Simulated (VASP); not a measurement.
# ZnSe (Stilleite): a GW gap and what it depends on

How far does the GW correction to the gap of ZnSe (Stilleite) depend on the settings? The starting structure is a measured crystal structure from the Crystallography Open Database. Cell and atoms stay as given.

Calculated with VASP 6.6.1; GW on LDA orbitals, with plane waves and PAW data sets made for GW.

### Step 1. The structure

The structure is cubic, space group F-43m (No. 216). The conventional cell has a = 5.668 Å, b = 5.668 Å, c = 5.668 Å, α = 90.00°, β = 90.00°, γ = 90.00°. Nearest to Se lie 4 Zn at 2.45 Å. Nearest to Zn lie 4 Se at 2.45 Å. Farther neighbours and most contacts between anions are not listed.

As a file:

```cif
data_structure
_symmetry_space_group_name_H-M 'P 1'
_symmetry_Int_Tables_number 1
_cell_length_a 4.0076
_cell_length_b 4.0076
_cell_length_c 4.0076
_cell_angle_alpha 60.000
_cell_angle_beta 60.000
_cell_angle_gamma 60.000
_cell_volume 45.51
loop_
_atom_site_label
_atom_site_type_symbol
_atom_site_fract_x
_atom_site_fract_y
_atom_site_fract_z
_atom_site_occupancy
Se1 Se 0.75000 0.75000 0.75000 1
Zn2 Zn 0.00000 0.00000 0.00000 1
```

### Step 2. G0W0 (response cutoff 100 eV, 4×4×4 mesh)

It reads the orbitals and their derivatives (WAVECAR and WAVEDER) of a run with the empty bands, which follows a ground-state run; neither is shown.

Input file INCAR:

```
SYSTEM = ZnSe
PREC = Accurate
ENCUT = 350
ISMEAR = 0
SIGMA = 0.01
LREAL = .FALSE.
GGA = CA
NBANDS = 104
ALGO = EVGW0
NELMGW = 1
ENCUTGW = 100
NOMEGA = 40
PRECFOCK = Fast
NBANDSGW = 20
LWAVE = .FALSE.
LCHARG = .FALSE.
```

Input file POSCAR:

```
ZnSe
1.0
    0.0000000000      2.8338000000      2.8338000000
    2.8338000000      0.0000000000      2.8338000000
    2.8338000000      2.8338000000      0.0000000000
Se Zn
1 1
Direct
    0.7500000000      0.7500000000      0.7500000000
    0.0000000000      0.0000000000      0.0000000000
```

Input file KPOINTS:

```
Automatic mesh
0
Gamma
4 4 4
0 0 0
```

Potentials, in the order of the species: Se_GW and Zn_GW (LDA family, release 64).

The run is started by

```sh
$ mpirun -np 4 vasp_std
```

The log of the run:

```text
[banner, memory and clock lines left out]
running    4 mpi-ranks, on    1 nodes
 distrk:  each k-point on    4 cores,    1 groups
 distr:  one band on    1 cores,    4 groups

 POSCAR found type information on POSCAR SeZn
 POSCAR found :  2 types and       2 ions
|                                                                             |
|           W    W    AA    RRRRR   N    N  II  N    N   GGGG   !!!           |
|           W    W   A  A   R    R  NN   N  II  NN   N  G    G  !!!           |
|           W    W  A    A  R    R  N N  N  II  N N  N  G       !!!           |
|           W WW W  AAAAAA  RRRRR   N  N N  II  N  N N  G  GGG   !            |
|           WW  WW  A    A  R   R   N   NN  II  N   NN  G    G                |
|           W    W  A    A  R    R  N    N  II  N    N   GGGG   !!!           |
|                                                                             |
|     The default for ENCUTGWSOFT is different in this version of VASP.       |
|     please manually set ENCUTGWSOFT =100 in the INCAR file.                 |
|                                                                             |

 LDA part: xc-table for (Slater(with rela. corr.)+CA(PZ))
 , standard interpolation
 found WAVECAR, reading the header
 POSCAR, INCAR and KPOINTS ok, starting setup
 FFT: planning ... GRIDC
 FFT: planning ... GRID_SOFT
 FFT: planning ... GRID
 reading WAVECAR
 the WAVECAR file was read successfully
 initial charge from wavefunction
 available memory per node:     63.12 GB, setting MAXMEM to     64632

 The Fermi energy was updated, please check that it is located mid-gap
 values below the HOMO (VB) or above the LUMO (CB) will cause erroneous energies
 E-fermi :   3.0766

 calculate exact exchange contribution
 the WAVEDER file was read successfully
energies w=
    0.000    0.000    0.467    0.000    0.931    0.000    1.389    0.000
    1.840    0.000    2.283    0.000    2.715    0.000    3.138    0.000
    3.551    0.000    3.956    0.000    4.354    0.000    4.747    0.000
    5.135    0.000    5.523    0.000    5.911    0.000    6.302    0.000
    6.700    0.000    7.107    0.000    7.526    0.000    7.962    0.000
    8.418    0.000    8.902    0.000    9.419    0.000    9.976    0.000
   10.585    0.000   11.256    0.000   12.007    0.000   12.859    0.000
   13.839    0.000   14.987    0.000   16.358    0.000   18.031    0.000
   20.127    0.000   22.837    0.000   26.486    0.000   31.662    0.000
   39.566    0.000   53.076    0.000   81.270    0.000  175.547    0.000
 responsefunction array rank=     116
 LDA part: xc-table for (Slater(with rela. corr.)+CA(PZ))
 , standard interpolation

 min. memory requirement per mpi rank     92.2 MB, per node    368.7 MB

 allocating  10 responsefunctions rank=   116
 shmem allocating  40 responsefunctions rank=   116
 response function shared by NCSHMEM nodes    1
 Doing           10  frequencies on each core in blocks of           40
NQ=   1    0.0000    0.0000    0.0000,
|.........|.........|.........|.........|.........|.........|.........|.........
 performed        142000 updates of chi_q(r,r)
 total number of BLAS operations         14.58 Gflops
NQ=   2    0.2500    0.0000    0.0000,
|.........|.........|.........|.........|.........|.........|.........|.........
 performed        401000 updates of chi_q(r,r)
 total number of BLAS operations         37.01 Gflops
NQ=   3    0.5000    0.0000    0.0000,
|.........|.........|.........|.........|.........|.........|.........|.........
 performed        626000 updates of chi_q(r,r)
 total number of BLAS operations         58.09 Gflops
NQ=   4    0.2500    0.2500    0.0000,
|.........|.........|.........|.........|.........|.........|.........|.........
 performed        885000 updates of chi_q(r,r)
 total number of BLAS operations         79.24 Gflops
NQ=   5    0.5000    0.2500    0.0000,
|.........|.........|.........|.........|.........|.........|.........|.........
 performed       1235000 updates of chi_q(r,r)
 total number of BLAS operations        109.59 Gflops
NQ=   6   -0.2500    0.2500    0.0000,
|.........|.........|.........|.........|.........|.........|.........|.........
 performed       1552000 updates of chi_q(r,r)
 total number of BLAS operations        133.48 Gflops
NQ=   7    0.5000    0.5000    0.0000,
|.........|.........|.........|.........|.........|.........|.........|.........
 performed       1752000 updates of chi_q(r,r)
 total number of BLAS operations        152.23 Gflops
NQ=   8   -0.2500    0.5000    0.2500,
|.........|.........|.........|.........|.........|.........|.........|.........
 performed       2002000 updates of chi_q(r,r)
 total number of BLAS operations        175.64 Gflops
 resolving degeneracies of screened two electron integrals

 calculate QP shifts <psi_nk| G(iteration)W_0 |psi_nk>: iteration 1
 entering main loop
```

Elapsed: 11 s, on 4 MPI ranks of Intel Xeon 6975P-C (Granite Rapids), shared host; peak memory 0.57 GiB.

The logs omit lines about the potential files and the build; timing stands in the text.

Parts of OUTCAR (step 2):

```text
ion  position               nearest neighbor table
   1  0.750  0.750  0.750-   2 2.45   2 2.45   2 2.45   2 2.45
   2  0.000  0.000  0.000-   1 2.45   1 2.45   1 2.45   1 2.45

  LATTYP: Found a face centered cubic cell.
 ALAT       =     5.6676000000

 Subroutine GETGRP returns: Found 24 space group operations
 (whereof 24 operations were pure point group operations)

The static configuration has the point symmetry T_d .

 Found      8 irreducible k-points:

   k-points           NKPTS =      8   k-points in BZ     NKDIM =     64   number of bands    NBANDS=    104

   dimension x,y,z NGX =    24 NGY =   24 NGZ =   24
   dimension x,y,z NGXF=    48 NGYF=   48 NGZF=   48

   ENCUT  =  350.0 eV  25.72 Ry    5.07 a.u.   6.11  6.11  6.11*2*pi/ulx,y,z

   NELECT =      18.0000    total number of electrons

  energy-cutoff  :      350.00
  volume of cell :       45.51
      direct lattice vectors                 reciprocal lattice vectors
     0.000000000  2.833800000  2.833800000    -0.176441527  0.176441527  0.176441527
     2.833800000  0.000000000  2.833800000     0.176441527 -0.176441527  0.176441527
     2.833800000  2.833800000  0.000000000     0.176441527  0.176441527 -0.176441527

 k-points in reciprocal lattice and weights: Automatic mesh
   0.00000000  0.00000000  0.00000000       0.016
   0.25000000  0.00000000  0.00000000       0.125
   0.50000000  0.00000000  0.00000000       0.062
   0.25000000  0.25000000  0.00000000       0.094
   0.50000000  0.25000000  0.00000000       0.375
  -0.25000000  0.25000000  0.00000000       0.188
   0.50000000  0.50000000  0.00000000       0.047
  -0.25000000  0.50000000  0.25000000       0.094

 E-fermi :   3.0766

 QP shifts <psi_nk| G(iteration)W_0 |psi_nk>: iteration 1
 for sc-GW calculations column KS-energies equals QP-energies in previous step
 and V_xc(KS)=  KS-energies - (<T + V_ion + V_H > + <T+V_H+V_ion>^1  + <V_x>^1)
 k-point   1 :       0.0000    0.0000    0.0000
  band No.  KS-energies  QP-energies   sigma(KS)   V_xc(KS)     V^pw_x(r,r')   Z            occupation Imag(sigma)
    ...
      6      -3.7852      -5.4300     -23.1195     -20.6834     -31.9141       0.6752       2.0000       0.2556
      7       2.5576       2.1236     -14.3050     -13.7274     -16.5034       0.7514       2.0000       0.1389
      8       2.5576       2.1236     -14.3050     -13.7274     -16.5034       0.7514       2.0000       0.1389
      9       2.5576       2.1236     -14.3050     -13.7274     -16.5034       0.7514       2.0000       0.1389
     10       3.5956       4.4096      -9.7842     -10.8330      -6.1202       0.7762       0.0000      -0.0795
     11       8.2327       8.7971      -9.4111     -10.1508      -5.0388       0.7630       0.0000      -0.1191
     12       8.2327       8.7971      -9.4111     -10.1508      -5.0388       0.7630       0.0000      -0.1191
     13       8.2327       8.7971      -9.4111     -10.1508      -5.0388       0.7630       0.0000      -0.1191
    ...

 k-point   2 :       0.2500    0.0000    0.0000
  band No.  KS-energies  QP-energies   sigma(KS)   V_xc(KS)     V^pw_x(r,r')   Z            occupation Imag(sigma)
    ...
      6      -3.7853      -5.4253     -23.1120     -20.6803     -31.9112       0.6744       2.0000       0.2565
      7      -0.5703      -1.0861     -13.4966     -12.7882     -16.4598       0.7280       2.0000       0.1762
      8       2.0739       1.6170     -13.9242     -13.3143     -16.1444       0.7491       2.0000       0.1420
      9       2.0739       1.6170     -13.9242     -13.3143     -16.1444       0.7491       2.0000       0.1420
     10       5.1090       5.8455      -9.8354     -10.7906      -5.9824       0.7711       0.0000      -0.0872
     11       8.8672       9.4287      -9.5351     -10.2777      -5.0495       0.7561       0.0000      -0.1321
     12       8.8672       9.4287      -9.5351     -10.2777      -5.0495       0.7561       0.0000      -0.1321
     13       8.9425       9.5461      -9.7719     -10.5742      -5.3216       0.7523       0.0000      -0.1378
    ...

 k-point   3 :       0.5000    0.0000    0.0000
  band No.  KS-energies  QP-energies   sigma(KS)   V_xc(KS)     V^pw_x(r,r')   Z            occupation Imag(sigma)
    ...
      6      -3.6241      -5.2243     -22.9718     -20.6014     -31.7024       0.6751       2.0000       0.2698
      7      -2.7482      -3.2223     -11.5364     -10.8630     -14.7681       0.7039       2.0000       0.2854
      8       1.6800       1.2050     -13.6540     -13.0177     -15.9263       0.7464       2.0000       0.1449
      9       1.6800       1.2050     -13.6540     -13.0177     -15.9263       0.7464       2.0000       0.1449
     10       4.9011       5.6154      -9.6789     -10.6010      -5.8552       0.7746       0.0000      -0.0884
     11       8.8161       9.3104      -9.3537     -10.0045      -4.9644       0.7596       0.0000      -0.1306
     12       8.8161       9.3104      -9.3537     -10.0045      -4.9644       0.7596       0.0000      -0.1306
     13      10.8794      11.2906      -8.6641      -9.2191      -3.6990       0.7408       0.0000      -0.2260
    ...

 k-point   4 :       0.2500    0.2500    0.0000
  band No.  KS-energies  QP-energies   sigma(KS)   V_xc(KS)     V^pw_x(r,r')   Z            occupation Imag(sigma)
    ...
      6      -3.7616      -5.4063     -23.1721     -20.7356     -31.9873       0.6751       2.0000       0.2555
      7      -0.4083      -0.8909     -13.9667     -13.3047     -16.9595       0.7291       2.0000       0.1711
      8       1.2882       0.7924     -13.3640     -12.6967     -15.6784       0.7430       2.0000       0.1463
      9       1.2882       0.7924     -13.3640     -12.6967     -15.6784       0.7430       2.0000       0.1463
     10       6.3316       6.9033      -9.3721     -10.1141      -5.3611       0.7705       0.0000      -0.1007
     11       6.3892       7.0050      -9.8315     -10.6366      -5.8928       0.7649       0.0000      -0.1000
     12      10.4525      11.0744      -9.9989     -10.8348      -5.1525       0.7440       0.0000      -0.1843
     13      10.4525      11.0744      -9.9989     -10.8348      -5.1525       0.7440       0.0000      -0.1843
    ...

[... 4 further parts left out ...]
```

G0W0 (response cutoff 100 eV, 4×4×4 mesh): the quasiparticle gap on this mesh is 2.286 eV, +1.248 eV from the LDA gap on the same points, with 104 bands.

### Step 3. G0W0 (response cutoff 160 eV, 4×4×4 mesh)

It reads the orbitals and their derivatives (WAVECAR and WAVEDER) of a run with the empty bands, which follows a ground-state run; neither is shown.

Edit INCAR of step 2 so:

```diff
@@ -7,6 +7,6 @@
 GGA = CA
-NBANDS = 104
+NBANDS = 212
 ALGO = EVGW0
 NELMGW = 1
-ENCUTGW = 100
+ENCUTGW = 160
 NOMEGA = 40
```

POSCAR is that of step 2.

KPOINTS is that of step 2.

The run is started by

```sh
$ mpirun -np 4 vasp_std
```

The log of the run:

```text
[banner, memory and clock lines left out]
running    4 mpi-ranks, on    1 nodes
[...]
|                                                                             |
|           W    W    AA    RRRRR   N    N  II  N    N   GGGG   !!!           |
|           W    W   A  A   R    R  NN   N  II  NN   N  G    G  !!!           |
|           W    W  A    A  R    R  N N  N  II  N N  N  G       !!!           |
|           W WW W  AAAAAA  RRRRR   N  N N  II  N  N N  G  GGG   !            |
|           WW  WW  A    A  R   R   N   NN  II  N   NN  G    G                |
|           W    W  A    A  R    R  N    N  II  N    N   GGGG   !!!           |
|                                                                             |
|     The default for ENCUTGWSOFT is different in this version of VASP.       |
|     please manually set ENCUTGWSOFT =160 in the INCAR file.                 |
|                                                                             |

 LDA part: xc-table for (Slater(with rela. corr.)+CA(PZ))
[...]
total number of BLAS operations        426.60 Gflops
NQ=   4    0.2500    0.2500    0.0000,
|.........|.........|.........|.........|.........|.........|.........|.........
 performed       1850000 updates of chi_q(r,r)
 total number of BLAS operations        602.59 Gflops
NQ=   5    0.5000    0.2500    0.0000,
|.........|.........|.........|.........|.........|.........|.........|.........
 performed       2575000 updates of chi_q(r,r)
 total number of BLAS operations        861.06 Gflops
NQ=   6   -0.2500    0.2500    0.0000,
|.........|.........|.........|.........|.........|.........|.........|.........
 performed       3232000 updates of chi_q(r,r)
 total number of BLAS operations       1093.15 Gflops
NQ=   7    0.5000    0.5000    0.0000,
|.........|.........|.........|.........|.........|.........|.........|.........
 performed       3652000 updates of chi_q(r,r)
 total number of BLAS operations       1258.91 Gflops
NQ=   8   -0.2500    0.5000    0.2500,
|.........|.........|.........|.........|.........|.........|.........|.........
 performed       4174000 updates of chi_q(r,r)
 total number of BLAS operations       1439.64 Gflops
 resolving degeneracies of screened two electron integrals

 calculate QP shifts <psi_nk| G(iteration)W_0 |psi_nk>: iteration 1
 entering main loop
[key lines of the parts left out:]
E-fermi :   3.0766
```

Run time: 23 s. Hardware: 4 MPI ranks; peak memory 0.81 GiB; 90 s of CPU time.

Parts of OUTCAR (step 3):

```text
 QP shifts <psi_nk| G(iteration)W_0 |psi_nk>: iteration 1
 for sc-GW calculations column KS-energies equals QP-energies in previous step
 and V_xc(KS)=  KS-energies - (<T + V_ion + V_H > + <T+V_H+V_ion>^1  + <V_x>^1)
 k-point   1 :       0.0000    0.0000    0.0000
  band No.  KS-energies  QP-energies   sigma(KS)   V_xc(KS)     V^pw_x(r,r')   Z            occupation Imag(sigma)
    ...
      6      -3.7852      -5.1856     -22.7653     -20.6834     -31.9141       0.6727       2.0000       0.1682
      7       2.5576       1.9579     -14.5274     -13.7274     -16.5034       0.7496       2.0000      -0.0185
      8       2.5576       1.9579     -14.5274     -13.7274     -16.5034       0.7496       2.0000      -0.0185
      9       2.5576       1.9579     -14.5274     -13.7274     -16.5034       0.7496       2.0000      -0.0185
     10       3.5956       4.2493      -9.9886     -10.8330      -6.1202       0.7741       0.0000      -0.2259
     11       8.2327       8.6848      -9.5582     -10.1508      -5.0388       0.7628       0.0000      -0.2202
     12       8.2327       8.6848      -9.5582     -10.1508      -5.0388       0.7628       0.0000      -0.2202
     13       8.2327       8.6848      -9.5582     -10.1508      -5.0388       0.7628       0.0000      -0.2202
    ...

[... 1 part as in an earlier step ...]

[... 2 further parts left out ...]
[key lines of the parts left out:]
E-fermi :   3.0766
```

G0W0 (response cutoff 160 eV, 4×4×4 mesh): the quasiparticle gap on this mesh is 2.291 eV, +1.253 eV from the LDA gap on the same points, with 212 bands.

### Going back to the frequency grid

VASP gave no warning about it, but the frequency grid of the run of step 3 is coarse. NOMEGA = 40 has to cover frequencies up to 183 eV, and near 10 eV its points are 0.63 eV apart. A coarse grid also brings a wide broadening, because the default CSHIFT goes as OMEGAMAX/NOMEGA, and that shifts the quasiparticle levels.

The rerun takes more frequencies, sets the end of the grid's dense part (OMEGAMAX), and fixes CSHIFT so that grid and broadening can be tested one at a time. After a fresh ground state and empty bands, the GW step runs with these changes:

```diff
-NOMEGA = 40
+NOMEGA = 384
+MAXMEM = 1400
+OMEGAMAX = 30
+CSHIFT = 0.2
```

MAXMEM only caps each rank's memory. Started by `mpirun -np 4 vasp_std`, it gives these band edges in OUTCAR:

```text
 k-point   1 :       0.0000    0.0000    0.0000
  band No.  KS-energies  QP-energies   sigma(KS)   V_xc(KS)     V^pw_x(r,r')   Z            occupation Imag(sigma)
    ...
      9       2.5576       2.0014     -14.4782     -13.7274     -16.5034       0.7409       2.0000       0.0201
     10       3.5956       4.2303      -9.9981     -10.8330      -6.1202       0.7603       0.0000      -0.0667
```

All runs of the test:

| run | NOMEGA | OMEGAMAX (eV) | CSHIFT (eV) | spacing near 10 eV (eV) | gap (eV) | wall time |
| --- | --- | --- | --- | --- | --- | --- |
| first run | 40 | default | default | 0.63 | 2.291 | 23 s |
| the same again | 40 | default | default | 0.63 | 2.291 | 56 s |
| test | 192 | 30 | 0.4 | 0.29 | 2.275 | 73 s |
| test | 192 | 30 | 0.2 | 0.29 | 2.227 | 70 s |
| rerun | 384 | 30 | 0.2 | 0.15 | 2.229 | 90 s |
| test | 384 | 30 | 0.1 | 0.15 | 2.215 | 94 s |

Doubling the grid from 192 to 384 points moves the gap by 2 meV. Halving the broadening from 0.4 to 0.2 eV moves it by 48 meV, and halving it again by 14 meV. The rerun is thus converged in the frequency integration to about 0.04 eV. The first run was on 4 MPI ranks of Intel Xeon 6975P-C (Granite Rapids), shared host. The new runs used another build of VASP 6.6.1, on 4 MPI ranks of AMD EPYC (Zen 3) in a virtual machine, shared host.

Each of these GW runs was repeated in this way:

| run | first gap (eV) | rerun (eV) | change (eV) | NOMEGA | last doubling (eV) | wall time, on various hosts |
| --- | --- | --- | --- | --- | --- | --- |
| G0W0 on LDA, 104 bands, ENCUTGW 100 eV (step 2) | 2.286 | 2.231 | -0.055 | 40 → 384 | +0.004 | 11 s (4 ranks) → 36 s (4 ranks) |
| G0W0 on LDA, 212 bands, ENCUTGW 160 eV (step 3) | 2.291 | 2.229 | -0.062 | 40 → 384 | +0.002 | 23 s (4 ranks) → 90 s (4 ranks) |

The coarse grids put every gap too high, by 0.05 to 0.06 eV. The reruns' values replace them. Differences between these gaps change by up to 0.008 eV. Anything else that rests on VASP's first quasiparticle levels still carries the first grid's error. Convergence in the bands, the response cutoff and the k mesh is a separate matter, which this test doesn't settle.

[end of part 1 of 3]

[Lines on the potential files, build, host, timing and source positions are cut from VASP's logs without a mark.]

[Logs are printed without paths, hosts, clocks, repeated set-up lines and the standing remarks that a program may print on its own settings, such as how far it seeks lower states.]

[Hosts, paths, dates, database ids (printed as entryN), source tags and the programs' standing remarks are cut or masked in the printed files.]
